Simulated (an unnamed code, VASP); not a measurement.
**BN in two plane-wave programs**

Wanted: the spread between two codes on one cell, functional and k mesh. The cell is taken from a series of runs on this material, whose earlier steps may have relaxed, scaled, displaced or heated it; both programs get it as it stands.

Program: the unnamed code. Level of theory: plane waves, with VASP 6.6.1 beside it; LDA. Results are calculated unless marked as measured.

## (1) Set-up

It takes space group R3m (No. 160, trigonal). The conventional cell has a = 2.488 Å, b = 2.488 Å, c = 9.677 Å, α = 90.00°, β = 90.00°, γ = 120.00°. Nearest to B lie 3 N at 1.44 Å. Nearest to N lie 3 B at 1.44 Å. Farther neighbours and most contacts between anions are not listed.

Coordinates:

```xyz
2
Lattice="1.2440 0.7182 3.2258 -1.2440 0.7182 3.2258 0.0000 -1.4364 3.2258" Properties=species:S:1:pos:R:3 pbc="T T T"
B     0.0000    0.0000    9.6749
N     0.0000    0.0000    3.2196
```

## (2) VASP: relaxation of cell and atoms, LDA

The relaxed volume is the usual yardstick between codes: in a stiff, nearly cubic crystal its relative difference is about their pressure difference at one cell divided by the bulk modulus.

Lines of VASP's logs that name or quote its potential files are left out.

INCAR

```
SYSTEM = BN
PREC = Accurate
ENCUT = 600
EDIFF = 1E-07
NELM = 120
ISMEAR = 0
SIGMA = 0.01
LREAL = .FALSE.
ALGO = Normal
GGA = CA
NBANDS = 10
LORBIT = 11
LWAVE = .FALSE.
LCHARG = .FALSE.
ISIF = 3
IBRION = 2
NSW = 80
EDIFFG = -0.005
LASPH = .TRUE.
GGA_COMPAT = .FALSE.
NELMIN = 4
EFERMI = MIDGAP
```

POSCAR

```
BN
1.0
    1.2439870000      0.7182160000      3.2258030000
   -1.2439870000      0.7182160000      3.2258030000
    0.0000000000     -1.4364330000      3.2258030000
B N
1 1
Direct
    0.9997403484      0.9997403484      0.9997396524
    0.3326928465      0.3326928465      0.3326926149
```

KPOINTS

```
Automatic mesh
0
Gamma
9 9 9
0 0 0
```

PAW data sets: B and N (LDA family, release 64).

On the command line:

```console
$ mpirun -np 1 vasp_std
```

Numbers of over 12 decimals in the logs are rounded to 6 here.

The program printed:

```text
[banner, memory and clock lines left out]
running    1 mpi-ranks, on    1 nodes
 distrk:  each k-point on    1 cores,    1 groups
 distr:  one band on    1 cores,    1 groups

 POSCAR found type information on POSCAR B N
 POSCAR found :  2 types and       2 ions
 LDA part: xc-table for (Slater(with rela. corr.)+CA(PZ))
 , standard interpolation
 POSCAR, INCAR and KPOINTS ok, starting setup
 FFT: planning ... GRIDC
 FFT: planning ... GRID_SOFT
 FFT: planning ... GRID
 WAVECAR not read
 entering main loop
       N       E                     dE             d eps       ncg     rms          rms(c)
DAV:   1     0.135592462144E+02    0.13559E+02   -0.51974E+03  1716   0.850E+02
DAV:   2    -0.205674759780E+02   -0.34127E+02   -0.32951E+02  2064   0.164E+02
DAV:   3    -0.213209133448E+02   -0.75344E+00   -0.75215E+00  2042   0.228E+01
[... 4 lines left out ...]
DAV:   8    -0.192943763113E+02    0.57287E-01   -0.14595E-01  1914   0.245E+00    0.234E-01
DAV:   9    -0.192939617208E+02    0.41459E-03   -0.24208E-03  1848   0.444E-01    0.130E-01
DAV:  10    -0.192939398958E+02    0.21825E-04   -0.15860E-04  1942   0.122E-01    0.219E-02
DAV:  11    -0.192939423371E+02   -0.24412E-05   -0.55965E-06  1936   0.173E-02    0.133E-02
DAV:  12    -0.192939421097E+02    0.22740E-06   -0.18670E-06  1870   0.915E-03    0.432E-04
DAV:  13    -0.192939421144E+02   -0.47679E-08   -0.37278E-08   992   0.195E-03
   1 F= -.19293942E+02 E0= -.19293942E+02  d E =-.192939E+02
[...]
2 F= -.19293759E+02 E0= -.19293759E+02  d E =0.183063E-03
[...]
3 F= -.19294017E+02 E0= -.19294017E+02  d E =-.745615E-04
[...]
4 F= -.19294031E+02 E0= -.19294031E+02  d E =-.139778E-04
[...]
5 F= -.19294067E+02 E0= -.19294067E+02  d E =-.501012E-04
 curvature:  -2.54 expect dE=-0.229E-04 dE for cont linesearch -0.218E-04
 ZBRENT: increasing intervall
 opt :   8.6994  next Energy=   -19.294114 (dE=-0.977E-04)
 bond charge predicted
       N       E                     dE             d eps       ncg     rms          rms(c)
DAV:   1    -0.192951719446E+02   -0.11052E-02   -0.34299E-02  1772   0.139E+00    0.162E-01
DAV:   2    -0.192943101401E+02    0.86180E-03   -0.22999E-03  1826   0.293E-01    0.609E-02
DAV:   3    -0.192941450396E+02    0.16510E-03   -0.23674E-04  1908   0.109E-01    0.248E-02
DAV:   4    -0.192941126692E+02    0.32370E-04   -0.65594E-05  1940   0.527E-02    0.660E-03
DAV:   5    -0.192941122606E+02    0.40859E-06   -0.18105E-06  1976   0.103E-02    0.270E-03
DAV:   6    -0.192941122071E+02    0.53462E-07   -0.21194E-07  1560   0.336E-03
   6 F= -.19294112E+02 E0= -.19294112E+02  d E =-.955312E-04
 curvature:  -5.54 expect dE=-0.101E-04 dE for cont linesearch -0.912E-05
 trial: gam=-0.21784 g(F)=  0.198E-08 g(S)=  0.181E-05 ort = 0.534E-05 (trialstep = 0.244E+01)
 search vector abs. value=  0.312E-06
 reached required accuracy - stopping structural energy minimisation
```

Hardware: 1 MPI rank of AMD EPYC 7R43 (Zen 3), shared host.

From OUTCAR (step 2):

```text
ion  position               nearest neighbor table
   1  1.000  1.000  1.000-   2 1.44   2 1.44   2 1.44
   2  0.333  0.333  0.333-   1 1.44   1 1.44   1 1.44

  LATTYP: Found a trigonal (rhomboedric) cell.
 ALAT       =     3.5311673528
 COS(alpha) =     0.7517866479

 Subroutine GETGRP returns: Found  6 space group operations
 (whereof  6 operations were pure point group operations)

The static configuration has the point symmetry C_3v.

 Found     85 irreducible k-points:

   k-points           NKPTS =     85   k-points in BZ     NKDIM =     85   number of bands    NBANDS=     10

   dimension x,y,z NGX =    28 NGY =   28 NGZ =   28
   dimension x,y,z NGXF=    56 NGYF=   56 NGZF=   56

   ENCUT  =  600.0 eV  44.10 Ry    6.64 a.u.   7.05  7.05  7.05*2*pi/ulx,y,z

   NELECT =       8.0000    total number of electrons

 k-points in reciprocal lattice and weights: Automatic mesh
   0.00000000  0.00000000  0.00000000       0.001
   0.11111111 -0.00000000  0.00000000       0.008
   0.22222222 -0.00000000 -0.00000000       0.008
   0.33333333  0.00000000  0.00000000       0.008
   0.44444444 -0.00000000 -0.00000000       0.008
   0.11111111  0.11111111  0.00000000       0.008
   0.22222222  0.11111111  0.00000000       0.016
   0.33333333  0.11111111  0.00000000       0.016
   0.44444444  0.11111111 -0.00000000       0.016
[...]
0.44444444  0.44444444  0.44444444       0.003
  -0.44444444  0.44444444  0.44444444       0.008

 average (electrostatic) potential at core
       1 -33.7731       2 -64.3813

 E-fermi :   4.5377

 k-point     1 :       0.0000    0.0000    0.0000
  band No.  band energies     occupation
      1     -15.2251      2.00000
      2      -1.4937      2.00000
      3       1.2210      2.00000
      4       1.2210      2.00000
      5       7.6866      0.00000
      6      14.1957      0.00000
      7      14.1958      0.00000
      8      15.7186      0.00000
      9      17.8147      0.00000
    ...

 k-point     2 :       0.1111   -0.0000    0.0000
  band No.  band energies     occupation
      1     -14.9749      2.00000
      2      -1.2427      2.00000
      3       0.2577      2.00000
      4       0.7763      2.00000
      5       8.1807      0.00000
      6      14.0830      0.00000
      7      14.8910      0.00000
      8      15.2384      0.00000
      9      18.5321      0.00000
    ...

 k-point     3 :       0.2222   -0.0000   -0.0000
  band No.  band energies     occupation
      1     -14.2499      2.00000
      2      -1.9536      2.00000
      3      -0.4930      2.00000
      4      -0.1683      2.00000
      5       9.3843      0.00000
      6      12.8042      0.00000
      7      14.0325      0.00000
      8      17.9023      0.00000
      9      19.9138      0.00000
    ...

  Total       -0.0018677     -0.0018677     -0.0082621      0.0000000      0.0000000      0.0000000
  in kB       -0.1737998     -0.1737998     -0.7688260      0.0000000      0.0000001      0.0000000
  external PRESSURE =      -0.3721419 kB  Pullay stress =       0.0000000 kB

  energy-cutoff  :      600.00
  volume of cell :       17.22
      direct lattice vectors                 reciprocal lattice vectors
     1.244933907  0.718762699  3.206949799     0.401627747  0.231879854  0.103940951
    -1.244933907  0.718762699  3.206949799    -0.401627747  0.231879854  0.103940951
     0.000000000 -1.437526393  3.206949797     0.000000000 -0.463759708  0.103940879

 POSITION                                       TOTAL-FORCE (eV/Angst)
 -----------------------------------------------------------------------------------
      0.00000      0.00000      9.61850        -0.000000      0.000000     -0.000143
      0.00000      0.00000      3.20063         0.000000     -0.000000      0.000143
 -----------------------------------------------------------------------------------
    total drift:                                0.000000     -0.000170      0.000027

  FREE ENERGIE OF THE ION-ELECTRON SYSTEM (eV)
  ---------------------------------------------------
  free  energy   TOTEN  =       -19.2941122071 eV

  energy  without entropy=      -19.2941122071  energy(sigma->0) =      -19.29411221

 reached required accuracy - stopping structural energy minimisation

 total charge
# of ion       s       p       d       tot
------------------------------------------
    1        0.747   1.462   0.000   2.209
    2        1.214   2.777   0.000   3.991
--------------------------------------------------
tot          1.961   4.239   0.000   6.200

[... 3 further parts left out ...]
```

The run keeps the 6 symmetry operations of its start, so it cannot find a distortion of lower symmetry.

## (3) the unnamed code: relaxation of cell and atoms, LDA

The unnamed code runs on its PAW soft_1 files.

The same cell, functional (in two slightly different forms) and mesh now go to the unnamed code, which takes its cutoff from its data sets.

input.yaml

```yaml
crystal:
  lattice:
    - [1.2439873377, 0.7182164243, 3.2258029218]
    - [-1.2439873377, 0.7182164243, 3.2258029218]
    - [0.0, -1.4364328486, 3.2258029218]
  atoms:
    - { symbol: B, position: [0.9997401908, 0.9997401908, 0.9997401908] }
    - { symbol: "N", position: [0.3326928092, 0.3326928092, 0.3326928092] }
kpoints:
  mp_grid: { grid: [9, 9, 9] }
hamiltonian:
  xc: lda
  pseudopotentials: { kind: paw, paw: { folder: soft_1 }, xc_functional: pbe }
scf:
  occupations: { method: fixed }
output:
  forces: true
  stress: true
  eigenvalues: true
  write_density: true
  write_potential: true
  elf: true
  volumetric_format: npy
relax:
  adjacent_minimum: "off"
  f_tol: 0.001
  max_steps: 60
  cell: { stress_tol: 0.01 }
```

On the command line:

```console
$ dft run input.yaml --threads 4 --pin off --max-ram 7168MiB --backend cpu --events-out ev --progress --plain --runs-dir out
```

The program printed:

```text
basis.fft_grid_basis auto: the FFT boxes are laid along the combinations [[1, -1, 0], [0, 1, 0], [0, -1, 1]] of the cell's own vectors, 2.488, 3.531 and 2.488 Å long. The dense box has 18×24×18 points. Along the cell's own vectors, as sized, it would have 24×24×24, 1.78 times as many. Of the 6 symmetry operations that the crystal satisfies within crystal.symmetry.tolerance (time reversal apart; of a slab, those that  [...]
Engine: dft, aarch64-unknown-linux-gnu
Pseudopotentials: kind: paw
Pseudopotential: B, paw, valence charge 3, recommended cutoff 420 eV (normal), soft_1/B.paw
Pseudopotential: N, paw, valence charge 5, recommended cutoff 420 eV (normal), soft_1/N.paw
Functional definition: SPW92
  exchange = slater_x
  correlation = pw_c
Crystal: 2 atoms, lattice volume = 17.293 Å³
Basis set: ecut = 420 eV, 311 PW (Γ), FFT grids on a1−a2, a2, −a2+a3
Bands: 8, of which v1, the nominal top of the filled ones, is band 4 counted from 1 (3 counted from 0)
Symmetry: 6 space group operations
Space group: R3m (ITA 160), of the structure as read, at distance tolerance 2.6e-5 Å
k-points: 85 of 729 (time reversal used)
Non-local potential: B, projectors of the file, l = 0: 2, l = 1: 2, l = 2: 1
Non-local potential: N, projectors of the file, l = 0: 2, l = 1: 2, l = 2: 1
PAW form: soft (Blöchl's): semilocal exchange-correlation on the pseudo side does not see the compensation charge
PAW frozen core: B, regenerated for the run's functional, and the local potential with it (the file was generated under x = pbe(κ = 0.804, μ = 0.219515), c = pbe(β = 0.066725))
PAW frozen core: N, regenerated for the run's functional, and the local potential with it (the file was generated under x = pbe(κ = 0.804, μ = 0.219515), c = pbe(β = 0.066725))
PAW one-centre angular grid: B, 110 points (default); XC on 64 Gauss nodes
PAW one-centre angular grid: N, 110 points (default); XC on 64 Gauss nodes
Initial density: superposition of atomic densities (chi_scale 0.1, normalization cell, long waves kept (reshape's long-wave potential 0.01 eV rms))
Initial wavefunctions: pseudopotential atomic-orbital guess
Functional: x = slater, c = lda
SCF iter   1: F=—  HF=-527.796002 eV  |F-HF|=—  |Δ(HF+E_count)|=         —  Δρ=1.50e-1  dr2=3.76e0  ethr=3.10e-3  ⟨swp⟩=4.0  Hψ=4100  notcnv=0  defer=98
preconditioner: auto → none  [insulator: Δε(μ)=5.661 eV  Ē_g=19.910 eV  n_scr=2 (ndim 8)  ℏωp=25.3 eV  f_vac=0.000  ε∞_Penn≈2.6]
SCF iter   2: F=—  HF=-526.512048 eV  |F-HF|=—  |Δ(HF+E_count)|=    1.28e0  Δρ=7.22e-2  dr2=4.92e-1  ethr=3.10e-3  ⟨swp⟩=2.8  Hψ=2097  notcnv=0  defer=135
SCF iter   3: F=—  HF=-526.368452 eV  |F-HF|=—  |Δ(HF+E_count)|=   1.44e-1  Δρ=2.30e-2  dr2=5.21e-2  ethr=3.10e-3  ⟨swp⟩=2.2  Hψ=1430  notcnv=0  defer=164
SCF iter   4: F=—  HF=-526.354531 eV  |F-HF|=—  |Δ(HF+E_count)|=   1.39e-2  Δρ=8.20e-3  dr2=6.17e-3  ethr=6.52e-4  ⟨swp⟩=1.6  Hψ=1077  notcnv=0  defer=161
SCF iter   5: F=—  HF=-526.353059 eV  |F-HF|=—  |Δ(HF+E_count)|=   1.47e-3  Δρ=1.17e-3  dr2=1.17e-4  ethr=7.71e-5  ⟨swp⟩=3.1  Hψ=1212  notcnv=0  defer=165
SCF iter   6: F=—  HF=-526.353041 eV  |F-HF|=—  |Δ(HF+E_count)|=   1.75e-5  Δρ=1.29e-4  dr2=1.57e-6  ethr=1.46e-6  ⟨swp⟩=1.8  Hψ=935  notcnv=0  defer=73
SCF iter   7: F=—  HF=-526.353040 eV  |F-HF|=—  |Δ(HF+E_count)|=   1.26e-6  Δρ=4.34e-6  dr2=1.44e-9  ethr=1.25e-9  ⟨swp⟩=9.5  Hψ=4934  notcnv=0
SCF iter   8: F=-526.353040 eV  HF=-526.353040 eV  |F-HF|=4.40e-11  |Δ(HF+E_count)|=  4.32e-10  Δρ=7.32e-7  dr2=6.73e-11  ethr=1.79e-11  ⟨swp⟩=4.1  Hψ=3001  notcnv=0
SCF 1 converged in 8 iterations: F = -526.353040 eV  dr2 = 6.73e-11
  greatest PAW one-centre occupation: 0.795 electrons in one spin orbital (limit 2), on the N atom at site 1 (counted from 0), in its partial waves of l = 0
relax step   1: F+E_penalty+E_count = -526.35304021 eV  Δ(F+E_penalty+E_count) = +0.000e0 eV  max|allowed force component| = 4.654e-4 eV/Å  Δτ_max = 0.0000 Å  P = -0.004 GPa  Ω = 17.293 Å³  (8 SCF iters, dr2 threshold 1.00e-7 eV, accepted)
[...]
relax step   2: F+E_penalty+E_count = -526.35305074 eV  Δ(F+E_penalty+E_count) = -1.053e-5 eV  max|allowed force component| = 1.792e-4 eV/Å  Δτ_max = 0.0000 Å  P = -0.001 GPa  Ω = 17.289 Å³  energy of the carried Pulay correction = +1.037e-5 eV  (4 SCF iters, dr2 threshold 3.33e-10 eV, accepted)
[...]
relax step   3: F+E_penalty+E_count = -526.35303191 eV  Δ(F+E_penalty+E_count) = +1.883e-5 eV  max|allowed force component| = 1.745e-4 eV/Å  Δτ_max = 0.0000 Å  P = -0.002 GPa  Ω = 17.289 Å³  stress off target by 5.38e-3 GPa  SCF on the basis re-selected at this cell (its energy is not comparable with the rows above)  (4 SCF iters)
basis re-selected at this cell: Δ(F+E_penalty+E_count) = +1.883e-5 eV, ΔP = -0.001 GPa vs the last step (what re-selecting the basis moved, of the pressure what is left beyond the Pulay correction that the steps carried, after the strain that the cell walked since its last selection, with what the two solves' SCF thresholds leave and, on support functions, any second-order correction that the steps lacked; it is no m [...]
SCF converged after 4 iterations
Free energy (F): -526.353032 eV
Harris-Foulkes:  -526.353032 eV  (|F-HF|=3.41e-13)
Internal energy: -526.353032 eV  (E = F + TS)
E sigma→0 (E₀):  -526.353032 eV
Fermi energy:    4.834141 eV
--- Per-component energies (eV) ---
  E_band       = -17.872659
  E_kinetic    = 181.884283
  E_local      = -317.853845  (includes V_loc(G=0)·N_el)
  E_nonlocal   = 45.159392
  E_hartree    = 105.637932
  E_xc         = -91.090248
  E_vxc        = -112.944613  (∫ρ·V_xc dr)
  E_paw        = -192.051337  (= ΣΔE_a)
  E_vpaw       = -25.394660  (= ΣTr[D̂ρ^β])
  E_aug_tail   = 0.000910  (compensation charges beyond the density's cutoff)
  E_ewald      = -258.165998
  E_core_change = 0.125878  (= ΣΔE_core)
  E_smearing   = -0.000000  (= −TS)
  E_closure    = 0.000000  (closes the sum)
  Σ components = -526.353032   (vs F -526.353032, Δ=0.00e0)
--- Forces (eV/Å), atoms counted from 1 ---
  atom   1  B     -0.00000000     0.00000000     0.00017446
  atom   2  N      0.00000000    -0.00000000    -0.00017445
  max |Σ_I F_I| component: 2.28e-9 eV/Å
--- Stress (GPa, compression-positive) ---
       -0.000129      -0.000000      -0.000000
       -0.000000      -0.000129      -0.000000
       -0.000000       0.000000      -0.005383
  P = ⅓ Tr σ = -0.0019 GPa (-0.019 kbar)
--- Band table (eV; the first three rows and the last of 85) ---
  k-point 0: bands = ["-12.8631", "0.8237", "3.5941", "3.5941", "10.0162", "16.6053", "16.6053", "18.0875"]
  k-point 1: bands = ["-12.6130", "1.0774", "2.6289", "3.1469", "10.5093", "16.4890", "17.2604", "17.6478"]
  k-point 2: bands = ["-11.8881", "0.4162", "1.8346", "2.1981", "11.7165", "15.1767", "16.4244", "20.3105"]
  k-point 84: bands = ["-12.2449", "-1.3221", "2.6199", "3.1155", "15.0359", "16.2733", "17.5509", "18.4712"]
--- Relaxed structure (2 steps of the walk, 2 accepted, 1 SCFs on fresh bases) ---
  F+E_penalty+E_count = -526.35303191 eV   max|allowed force component| = 1.745e-4 eV/Å   (the final SCF, on the basis selected at the relaxed cell)
  cell:  # Å, volume = 17.2894 Å³
    - [1.243987, 0.718216, 3.225207]
    - [-1.243987, 0.718216, 3.225207]
    - [0, -1.436433, 3.225207]
  atoms:
    - { symbol: B, position: [0.999738, 0.999738, 0.999738] }
    - { symbol: N, position: [0.332695, 0.332695, 0.332695] }
```

It took 2 s on 4 threads of Arm Neoverse V1, shared host; peak memory 0.28 GiB.

Reading the cycles: dr2 is the Hartree energy of the density residual (eV), the measure of convergence; HF is the Harris–Foulkes estimate of the energy, which meets the free energy F at convergence.

## (4) Comparison

Known differences besides the potentials themselves: the two LDA forms differ slightly; fixed occupations in the unnamed code, narrow Gaussian smearing in VASP; the cutoff is 420 eV in the unnamed code and 600 eV in VASP; VASP's log shows a relativistic correction to its local exchange, the unnamed code's none; the unnamed code adds a Pulay correction to the stress that steers its cell, VASP none. Total energies have different zeros and are not compared.

Both answers:

| quantity | unnamed code | VASP | difference |
| --- | --- | --- | --- |
| volume (Å³) | 17.29 | 17.22 | +0.42 % |
| edge a after relaxation, in the typed setting (Å) | 3.531 | 3.514 | +0.46 % |

## A fault in the set-up: a relaxation that stopped too early, on too low a cutoff

VASP's cell relaxation in step 2 has EDIFFG = -0.005. For the cell, VASP tests the stress times the volume of an atom against that number, which here lets about 0.09 GPa pass. The run ended with 0.077 GPa left in one direction. In a stiff crystal that is harmless, but the layers here are so weakly bound that it can leave their spacing well off.

Its cutoff of 600 eV matters even more. The stress converges more slowly with the cutoff than energy differences do. VASP takes it at a fixed set of plane waves, and what an incomplete set leaves out, the Pulay stress, makes the pressure too low and a relaxed cell too small. VASP doesn't warn of that.

Below, "first run" is VASP's cell relaxation in step 2. The reruns start where that run ended, with tighter thresholds, first at the same cutoff and then with the cutoff raised. Each is started again from its own end until its cell changes by under 0.1 %. Changes from the first run's INCAR to the rerun's:

```diff
-ENCUT = 600
+ENCUT = 1380
-EDIFF = 1E-07
+EDIFF = 1E-09
-EDIFFG = -0.005
+EDIFFG = -5E-04
-NELMIN = 4
+NELMIN = 8
+KPAR = 4
```

KPAR sets how the ranks divide the work, and VASP may round the number of bands up to suit it. Started by `mpirun -np 4 vasp_std`, the last run ends with:

```text
DAV:  12    -0.193012437687E+02    0.22876E-06   -0.18532E-06  1874   0.947E-03    0.406E-04
DAV:  13    -0.193012437740E+02   -0.52221E-08   -0.40718E-08  1934   0.213E-03    0.427E-04
DAV:  14    -0.193012437743E+02   -0.38199E-09   -0.74235E-10  1900   0.245E-04
   1 F= -.19301244E+02 E0= -.19301244E+02  d E =-.193012E+02
 curvature:   0.00 expect dE= 0.000E+00 dE for cont linesearch  0.000E+00
 trial: gam= 0.00000 g(F)=  0.567E-08 g(S)=  0.891E-08 ort = 0.000E+00 (trialstep = 0.100E+01)
 search vector abs. value=  0.147E-07
 reached required accuracy - stopping structural energy minimisation
```

The runs side by side (lattice constants are those of the conventional cell):

| run | EDIFF (eV) | EDIFFG | ENCUT (eV) | largest stress left (GPa) | volume (Å³/atom) | lattice constant a (Å) | lattice constant c (Å) |
| --- | --- | --- | --- | --- | --- | --- | --- |
| first run | 1e-07 | -0.005 | 600 | 0.077 | 8.609 | 2.490 | 9.621 |
| the same again | 1e-07 | -0.005 | 600 | 0.077 | 8.609 | 2.490 | 9.621 |
| test | 1e-09 | -0.0005 | 600 | 0.005 | 8.590 | 2.490 | 9.600 |
| test | 1e-09 | -0.0005 | 840 | 0.007 | 8.633 | 2.490 | 9.646 |
| test | 1e-09 | -0.0005 | 1080 | 0.005 | 8.654 | 2.490 | 9.669 |
| rerun | 1e-09 | -0.0005 | 1380 | 0.004 | 8.658 | 2.490 | 9.673 |

The last two rows agree within 0.005 Å and 0.005 Å³/atom, so the tabulated values have converged to about that. The first run was on 1 MPI rank of AMD EPYC 7R43 (Zen 3), shared host. The later ones used another build of VASP 6.6.1, on AMD EPYC (Zen 3 and Zen 4) in virtual machines on shared hosts, so their times compare only roughly.

The volume goes from 8.609 to 8.658 Å³/atom (+0.6 %) and the lattice constant c goes from 9.621 to 9.673 Å (+0.5 %). The tighter thresholds and fresh starts alone take the lattice constant c to 9.600 Å, and the higher cutoff from there to 9.673 Å. These values replace that run's, also where it is compared with anything else. Any other relaxation in this study with the same settings may be off in the same way. Other numbers and conclusions above that rest on the first settings weren't redone in this section, and may shift too.

Beside the unnamed code, whose run is unchanged (differences are the unnamed code less VASP):

| quantity | unnamed code | VASP, first | VASP, rerun | difference, first | difference, rerun |
| --- | --- | --- | --- | --- | --- |
| volume (Å³/atom) | 8.645 | 8.609 | 8.658 | +0.036 | -0.013 |

The rerun lies clearly closer to the unnamed code, so VASP's set-up was at least part of the first difference there.

[end of part 1 of 2]

[Lines on the potential files, build, host, timing and source positions are cut from VASP's logs without a mark.]

[Logs are printed without paths, hosts, clocks, repeated set-up lines and the standing remarks that a program may print on its own settings, such as how far it seeks lower states.]

[Hosts, paths, dates, database ids (printed as entryN), source tags and the programs' standing remarks are cut or masked in the printed files.]

[VASP runs that did not converge can be left out without a line of their own.]
